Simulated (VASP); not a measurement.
Input of a VASP 6.6.1 run:

INCAR

```
SYSTEM = MgO
  PREC = Accurate
  ENCUT = 600
  EDIFF = 1E-6
  ISMEAR = 0
  SIGMA = 0.1
  LREAL = .FALSE.
  LASPH = .TRUE.
  NELM = 120
  ALGO = Normal
  ISIF = 2
  LWAVE = .FALSE.
  LCHARG = .FALSE.
  GGA = CA
  NBANDS = 15
  GGA_COMPAT = .FALSE.
```

Contents of KPOINTS:

```
Automatic mesh
0
G
  9 9 6
  0 0 0
```

Contents of POSCAR:

```
MgO
1.0
    2.9380209034      0.0000000000      0.0000000000
   -1.4690104517      2.5444007392      0.0000000000
    0.0000000000      0.0000000000      2.6796800000
Mg O
1 1
Direct
    0.0000000000      0.0000000000      0.0000000000
    0.3333333300      0.6666666700      0.5000000000
```

Potentials or basis: VASP PAW LDA potentials, release 64 (Mg_sv, O).

Command:

```sh
$ cat potpaw_LDA.64/Mg_sv/POTCAR potpaw_LDA.64/O/POTCAR > POTCAR
$ mpirun -np 1 vasp_std > vasp.out
```

(1) What does it give for the band gap on the k mesh?

(2) Estimate the pressure.

Answers

(1) 2.97 eV (least direct gap 3.37 eV).

(2) -9.3 GPa.

Caveat: the cutoff is under 1.25 times the usual one of these potentials, so pressure, stress and relaxed cells hold a basis-set (Pulay) error; the cell stands under tension.

Time and hardware: the LDA single point behind this (2 atoms in its input) took 5.3 s (wall time) on one MPI rank of Intel Xeon 6975P-C (Granite Rapids). The host was shared with other jobs, which can slow a run.

Checking the settings:

There is a fault in the input of the VASP run above. ENCUT = 600 eV leaves little margin over the default cutoff (ENMAX) of the Mg_sv potential. An incomplete basis shows most in the stress, where it acts as a false pressure (Pulay stress), and so also in a relaxed cell. The usual choice for stresses is about 1.3 times the largest ENMAX.

So the calculation was run again with this line in the INCAR, and nothing else changed:

```
ENCUT = 650
```

|  | first run | second run |
| --- | --- | --- |
| pressure (GPa) | -9.28 | -9.61 |
| gap on the k mesh (eV) | 2.97 | 2.97 |

With the change the pressure falls by 0.33 GPa. As far as this setting goes, the second run's values are the better ones. The other settings and the input cell are as before, and weren't tested.

Both runs used VASP 6.6.1, the later one in a build with local bug fixes that don't change this comparison. The second took 7.7 s on one core of an Intel Xeon Platinum 8259CL, on a shared host.
